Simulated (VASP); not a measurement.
# GaN (Fm-3m) in VASP: a series of runs

The runs below take GaN through G0W0 quasiparticle levels, with PBE.

All numbers are computed with VASP 6.6.1; they aren't measurements. Logs are shortened: lines on timing, memory, paths and dates and some standing lists are left out, and cuts for length are marked.

## (1) The cell of the first run

The structure is cubic, space group Fm-3m (No. 225). Conventional cell: a = 4.217 Å, b = 4.217 Å, c = 4.217 Å, α = 90.00°, β = 90.00°, γ = 90.00°. Within 2.8 Å of Ga (site symmetry m-3m) lie 6 N at 2.11 Å. N (site symmetry m-3m) has 6 Ga at 2.11 Å within 2.8 Å.

## (2) G0W0 quasiparticle levels, PBE

POSCAR reads:

```
GaN
1.0
    0.0000000000      2.1085152350      2.1085152350
    2.1085152350      0.0000000000      2.1085152350
    2.1085152350      2.1085152350      0.0000000000
Ga N
1 1
Direct
    0.0000000000      0.0000000000      0.0000000000
    0.5000000000      0.5000000000      0.5000000000
```

INCAR.step1 reads:

```
SYSTEM = GaN
PREC = Accurate
ENCUT = 500
EDIFF = 1E-8
ISMEAR = 0
SIGMA = 0.01
LREAL = .FALSE.
LASPH = .TRUE.
NELM = 80
ALGO = Normal
LWAVE = .TRUE.
LCHARG = .FALSE.
GGA = PE
```

INCAR.step2 reads:

```
SYSTEM = GaN
PREC = Accurate
ENCUT = 500
EDIFF = 1E-8
ISMEAR = 0
SIGMA = 0.01
LREAL = .FALSE.
LASPH = .TRUE.
NELM = 1
ALGO = Exact
LWAVE = .TRUE.
LCHARG = .FALSE.
GGA = PE
NBANDS = 69
LOPTICS = .TRUE.
ISTART = 1
```

INCAR.step3 reads:

```
SYSTEM = GaN
PREC = Accurate
ENCUT = 500
EDIFF = 1E-8
ISMEAR = 0
SIGMA = 0.01
LREAL = .FALSE.
LASPH = .TRUE.
ALGO = EVGW0
LWAVE = .FALSE.
LCHARG = .FALSE.
GGA = PE
NELMGW = 1
NBANDS = 69
ENCUTGW = 80.0
NOMEGA = 48
PRECFOCK = Fast
ISTART = 1
NBANDSGW = 17
```

KPOINTS reads:

```
Automatic mesh
0
G
  4 4 4
  0 0 0
```

Potentials or basis: VASP PAW PBE potentials, release 64 (Ga_d_GW, N_GW).

Launch:

```console
$ cat potpaw_PBE.64/Ga_d_GW/POTCAR potpaw_PBE.64/N_GW/POTCAR > POTCAR
$ cp INCAR.step1 INCAR
$ mpirun -np 1 vasp_std > vasp.out
$ cp INCAR.step2 INCAR
$ mpirun -np 1 vasp_std > vasp.out
$ cp INCAR.step3 INCAR
$ mpirun -np 1 vasp_std > vasp.out
```

OUTCAR:

```text
SYSTEM = GaN
   PREC = Accurate
   ENCUT = 500
   EDIFF = 1E-8
   ISMEAR = 0
   LREAL = .FALSE.
   LASPH = .TRUE.
   GGA = PE
   NELMGW = 1
   ENCUTGW = 80.0
   PRECFOCK = Fast
   ISTART = 1

 ion  position               nearest neighbor table
   1  0.000  0.000  0.000-   2 2.11   2 2.11   2 2.11   2 2.11   2 2.11   2 2.11
   2  0.500  0.500  0.500-   1 2.11   1 2.11   1 2.11   1 2.11   1 2.11   1 2.11

  LATTYP: Found a face centered cubic cell.
 ALAT       =     4.2170304700

  Lattice vectors:

 A1 = (   0.0000000000,   2.1085152350,   2.1085152350)
 A2 = (   2.1085152350,   0.0000000000,   2.1085152350)
 A3 = (   2.1085152350,   2.1085152350,   0.0000000000)

Analysis of symmetry for initial positions (statically):
=====================================================================
 Subroutine PRICEL returns:
 Original cell was already a primitive cell.

 Routine SETGRP: Setting up the symmetry group for a
 face centered cubic supercell.

 Subroutine GETGRP returns: Found 48 space group operations
 (whereof 48 operations were pure point group operations)
 out of a pool of 48 trial point group operations.

The static configuration has the point symmetry O_h .

Analysis of symmetry for dynamics (positions and initial velocities):
=====================================================================
 Subroutine PRICEL returns:
 Original cell was already a primitive cell.

 Routine SETGRP: Setting up the symmetry group for a
 face centered cubic supercell.

 Subroutine GETGRP returns: Found 48 space group operations
 (whereof 48 operations were pure point group operations)
 out of a pool of 48 trial point group operations.

The dynamic configuration has the point symmetry O_h .

 Subroutine INISYM returns: Found 48 space group operations
 (whereof 48 operations are pure point group operations),
 and found     1 'primitive' translations

----------------------------------------------------------------------------------------

                                     Primitive cell

  volume of cell :      18.7482

  direct lattice vectors                    reciprocal lattice vectors
     0.000000000  2.108515235  2.108515235    -0.237133691  0.237133691  0.237133691
     2.108515235  0.000000000  2.108515235     0.237133691 -0.237133691  0.237133691
     2.108515235  2.108515235  0.000000000     0.237133691  0.237133691 -0.237133691

  length of vectors
     2.981890842  2.981890842  2.981890842     0.410727601  0.410727601  0.410727601

  position of ions in fractional coordinates (direct lattice)
     0.000000000  0.000000000  0.000000000
     0.500000000  0.500000000  0.500000000

  ion indices of the primitive-cell ions
   primitive index   ion index
                 1           1
                 2           2

----------------------------------------------------------------------------------------

 KPOINTS: Automatic mesh

Automatic generation of k-mesh.
 Grid dimensions read from file:
 generate k-points for:    4    4    4

 Generating k-lattice:

  Cartesian coordinates                     Fractional coordinates (reciprocal lattice)
    -0.059283423  0.059283423  0.059283423     0.250000000  0.000000000  0.000000000
     0.059283423 -0.059283423  0.059283423     0.000000000  0.250000000  0.000000000
     0.059283423  0.059283423 -0.059283423     0.000000000  0.000000000  0.250000000

  Length of vectors
     0.102681900  0.102681900  0.102681900

  Shift w.r.t. Gamma in fractional coordinates (k-lattice)
     0.000000000  0.000000000  0.000000000

 Subroutine IBZKPT returns following result:
 ===========================================

 Found      8 irreducible k-points:

 Following reciprocal coordinates:
            Coordinates               Weight
  0.000000  0.000000  0.000000      1.000000
  0.250000  0.000000  0.000000      8.000000
  0.500000  0.000000  0.000000      4.000000
  0.250000  0.250000  0.000000      6.000000
  0.500000  0.250000  0.000000     24.000000
 -0.250000  0.250000  0.000000     12.000000
  0.500000  0.500000  0.000000      3.000000
 -0.250000  0.500000  0.250000      6.000000
   k-points           NKPTS =      8   k-points in BZ     NKDIM =     64   number of bands    NBANDS=     69
   number of dos      NEDOS =    301   number of ions     NIONS =      2
   total plane-waves  NPLWV =  13824
   dimension x,y,z NGX =    24 NGY =   24 NGZ =   24
   dimension x,y,z NGXF=    48 NGYF=   48 NGZF=   48
   ions per type =               1   1
   NGX,Y,Z   is equivalent  to a cutoff of  13.38, 13.38, 13.38 a.u.
   NGXF,Y,Z  is equivalent  to a cutoff of  26.76, 26.76, 26.76 a.u.
 SYSTEM =  GaN
   PREC   = accura    normal or accurate (medium, high low for compatibility)
   ISTART =      1    job   : 0-new  1-cont  2-samecut
   ICHARG =      0    charge: 1-file 2-atom 10-const
   ISPIN  =      1    spin polarized calculation?
   LNONCOLLINEAR =      F non collinear calculations
   LSORBIT =      F    spin-orbit coupling
   LASPH  =      T    aspherical Exc in radial PAW
   ENCUT  =  500.0 eV  36.75 Ry    6.06 a.u.   5.44  5.44  5.44*2*pi/ulx,y,z
   NELM   =     60;   NELMIN=  2; NELMDL=  0     # of ELM steps
   EDIFF  = 0.1E-07   stopping-criterion for ELM
   LREAL  =      F    real-space projection
   EDIFFG = 0.1E-06   stopping-criterion for IOM
   NSW    =      0    number of steps for IOM
   IBRION =     -1    ionic relax: 0-MD 1-quasi-New 2-CG
   NFREE  =      0    steps in history (QN), initial steepest desc. (CG)
   ISIF   =      0    stress and relaxation
   ISYM   =      3    0-nonsym 1-usesym 2-fastsym
   POTIM  = 0.5000    time-step for ionic-motion
   TEBEG  =    0.0;   TEEND  =   0.0 temperature during run
   PSTRESS=    0.0 pullay stress
   NELECT =      18.0000    total number of electrons
   NUPDOWN=      -1.0000    fix difference up-down
   EMIN   =  10.00;   EMAX   =-10.00  energy-range for DOS
   EFERMI =   0.00;   METHOD = LEGACY
   ISMEAR =     0;   SIGMA  =   0.01  broadening in eV -4-tet -1-fermi 0-gaus
   EFERMI_NEDOS =   21; number of points for ismear=-14 and -15
   IALGO  =     38    algorithm
   IMIX   =      4    mixing-type and parameters
     AMIX     =   0.40;   BMIX     =  1.00
     AMIX_MAG =   1.60;   BMIX_MAG =  1.00
  volume/ion in A,a.u.               =       9.37        63.26
  Fermi-wavevector in a.u.,A,eV,Ry     =   1.615024  3.051952 35.488101  2.608302
  Thomas-Fermi vector in A             =   2.709838
   LORBIT       =      0    0 simple, 1 ext, 2 COOP (PROOUT), +10 PAW based schemes
   GGA     = PE    functional components
   LHFCALC =     T    Hartree Fock is set to
   PRECFOCK=fast      Normal, Fast or Accurate (Low or Medium for compatibility)
   ENCUT4O =  -1.0   cutoff for four orbital integrals eV
   NKREDX  =     1    reduce k-point grid by
   NKREDY  =     1    reduce k-point grid by
   NKREDZ  =     1    reduce k-point grid by
   AEXX    =    1.0000 exact exchange contribution
   HFSCREEN=    0.0000 screening length (either q_TF or 0.3 A-1)
   HFSCREENC=   0.0000 screening length for correlation (either q_TF or 0.3 A-1)
   ENCUTFOCK=  -1.0 apply spherical cutoff to Coloumb kernel
   IVDW    =     0    specifies the selected vdW correction
   LEPSILON=     F    determine dielectric tensor
   LRPA    =     F    only Hartree local field effects (RPA)
   LRPAFORCE           =     F    calculate RPA forces
   ENCUTGW             =  80.0    cutoff for response function in eV
   ENCUTGWSOFT         =  64.0    soft cutoff for Coulomb kernel in GW response function in eV
   ENCUTLF             =  -1.0    cutoff for local field effects
   NELMGW              =     1    number of iterations in solving QP/BSE equation
   NELMHF              =     1    number of iterations in the inner HF iteration
   NKREDLFX            =     1    NKREDLFY  =   1   NKREDLFZ  =   1
 non-spin polarized calculation
 Gauss-broadening in eV      SIGMA  =   0.01
  energy-cutoff  :      500.00
  volume of cell :       18.75
 maximum number of plane-waves:       531
 NGX is ok and might be reduce to    24
  NGX = 12; NGY = 12; NGZ = 12
   NGX = 11   NGY = 11   NGZ = 11
 maximum number of plane-waves:        34
 NGX is ok and might be reduce to    10

 QP shifts <psi_nk| G(iteration)W_0 |psi_nk>: iteration 1
 for sc-GW calculations column KS-energies equals QP-energies in previous step
 and V_xc(KS)=  KS-energies - (<T + V_ion + V_H > + <T+V_H+V_ion>^1  + <V_x>^1)

 k-point   1 :       0.0000    0.0000    0.0000
  band No.  KS-energies  QP-energies   sigma(KS)   V_xc(KS)     V^pw_x(r,r')   Z            occupation Imag(sigma)

      1      -9.5544     -10.4168     -15.7338     -14.5245     -24.3765       0.7131       2.0000       1.3893
      2      -6.3393      -9.8074     -26.3476     -21.6467     -34.9668       0.7378       2.0000       0.2514
      3      -6.3393      -9.8074     -26.3476     -21.6467     -34.9668       0.7378       2.0000       0.2514
      4      -6.3393      -9.8074     -26.3476     -21.6467     -34.9668       0.7378       2.0000       0.2514
      5      -6.2413      -9.8109     -26.6825     -21.8506     -35.4549       0.7388       2.0000       0.2998
      6      -6.2413      -9.8109     -26.6825     -21.8506     -35.4549       0.7388       2.0000       0.2998
[... 9 lines left out ...]
     16      23.6729      24.4773     -11.6908     -12.7378      -4.4880       0.7683       0.0000      -0.5822
     17      23.8790      23.9552      -9.1513      -9.2482      -2.5327       0.7873       0.0000      -0.3535

 k-point   2 :       0.2500    0.0000    0.0000
  band No.  KS-energies  QP-energies   sigma(KS)   V_xc(KS)     V^pw_x(r,r')   Z            occupation Imag(sigma)

      1      -8.3847      -9.2070     -16.0987     -14.9292     -24.5265       0.7031       2.0000       1.2466
      2      -6.3820      -9.8622     -26.3614     -21.6359     -35.0931       0.7365       2.0000       0.2979
      3      -6.3820      -9.8622     -26.3614     -21.6359     -35.0931       0.7365       2.0000       0.2979
      4      -6.3769      -9.7933     -26.1190     -21.4859     -34.7245       0.7374       2.0000       0.2683
      5      -6.2102      -9.7319     -26.5880     -21.8260     -35.2711       0.7395       2.0000       0.2667
      6      -6.2102      -9.7319     -26.5880     -21.8260     -35.2711       0.7395       2.0000       0.2667
[... 9 lines left out ...]
     16      25.5406      26.0386     -11.8012     -12.4258      -5.5174       0.7972       0.0000      -0.4477
     17      32.5217      33.0162     -10.4579     -11.0694      -3.2064       0.8088       0.0000      -1.0095

 k-point   3 :       0.5000    0.0000    0.0000
  band No.  KS-energies  QP-energies   sigma(KS)   V_xc(KS)     V^pw_x(r,r')   Z            occupation Imag(sigma)
[... 85 lines left out ...]
      1      -8.0413     -10.2566     -22.1204     -18.9880     -31.1083       0.7072       2.0000       0.6856
      2      -6.5220      -9.9310     -25.9932     -21.3609     -34.5773       0.7359       2.0000       0.2583
      3      -6.1286      -9.7133     -26.8235     -21.9726     -35.6123       0.7390       2.0000       0.2983
      4      -6.0539      -9.5708     -26.7344     -21.9804     -35.3885       0.7398       2.0000       0.2465
      5      -6.0539      -9.5708     -26.7344     -21.9804     -35.3885       0.7398       2.0000       0.2465
      6      -3.2238      -5.1761     -22.5852     -19.9705     -30.5250       0.7467       2.0000       0.5567
[... 9 lines left out ...]
     16      35.1824      36.3051     -13.3266     -14.6849      -6.5868       0.8265       0.0000      -1.2001
     17      37.1527      37.9198      -9.8965     -10.8366      -2.6896       0.8160       0.0000      -1.1035

 k-point   8 :      -0.2500    0.5000    0.2500
  band No.  KS-energies  QP-energies   sigma(KS)   V_xc(KS)     V^pw_x(r,r')   Z            occupation Imag(sigma)

      1      -7.7083     -10.0279     -22.5399     -19.2825     -31.4797       0.7121       2.0000       0.6485
      2      -6.3318      -9.7684     -26.2038     -21.5467     -34.8067       0.7379       2.0000       0.2606
      3      -6.3318      -9.7684     -26.2038     -21.5467     -34.8067       0.7379       2.0000       0.2606
      4      -6.3150      -9.8052     -26.4441     -21.7032     -35.2414       0.7362       2.0000       0.3222
      5      -6.0538      -9.5723     -26.7355     -21.9805     -35.3906       0.7400       2.0000       0.2461
      6      -3.4507      -5.3057     -22.3337     -19.8340     -30.3625       0.7421       2.0000       0.5845
[... 9 lines left out ...]
     16      35.0817      36.2002     -13.0907     -14.4328      -5.9185       0.8334       0.0000      -1.4229
     17      37.5524      38.8075     -12.7718     -14.2965      -4.6380       0.8232       0.0000      -1.8653
```

Wall time 1.7 min (1 thread of Intel Xeon 8259CL, shared host); peak memory 0.18 GiB.

What came out:

- Band gap on the k mesh, mean-field level: 0.72 eV, indirect (least direct gap 2.80 eV)
- Quasiparticle gap: 1.53 eV
- Least direct quasiparticle gap: 3.64 eV

Caveat: the k points lie up to 0.65 Å⁻¹ apart; screening cutoff and mesh are small and nothing is extrapolated, so the quasiparticle values aren't converged. A k mesh can miss the band edges.

(Continued in part 2 of 2.)

Refining the calculation:

There is a warning in the output of the VASP run above:

```
Automatic setting of frequency mesh for GW failed. Frequency mesh
properly not suitable for determining QP energies. Consider
increasing number of kpoints.
```

The frequency grid, with NOMEGA = 48 and OMEGAMAX left to VASP, is too coarse for a Kohn–Sham gap of 0.72 eV. The warning speaks of k-points, but it appears when OMEGAMAX/NOMEGA is more than about half the Kohn–Sham gap, and a denser frequency grid ends it on the same k mesh.

The run was repeated with these lines in the INCAR, all else as before:

```
NOMEGA = 96
OMEGAMAX = 30
```

The warning no longer appears. A third run, with NOMEGA = 192, tests whether that is enough.

|  | first run | second run | third run |
| --- | --- | --- | --- |
| quasiparticle gap (eV) | 1.53 | 1.55 | 1.53 |
| least direct quasiparticle gap (eV) | 3.64 | 3.62 | 3.61 |

Here the coarse grid did little harm: the three values of the gap lie within 0.02 eV, and those of the direct gap within 0.03 eV. That could only be known by checking. The k mesh, the bands and the response cutoff are unchanged, so this says nothing about their convergence.

All runs used VASP 6.6.1, the later ones in a build with local bug fixes that don't change this comparison. The second took 25 s on one core of an Intel Xeon 6975P-C, on a shared host.
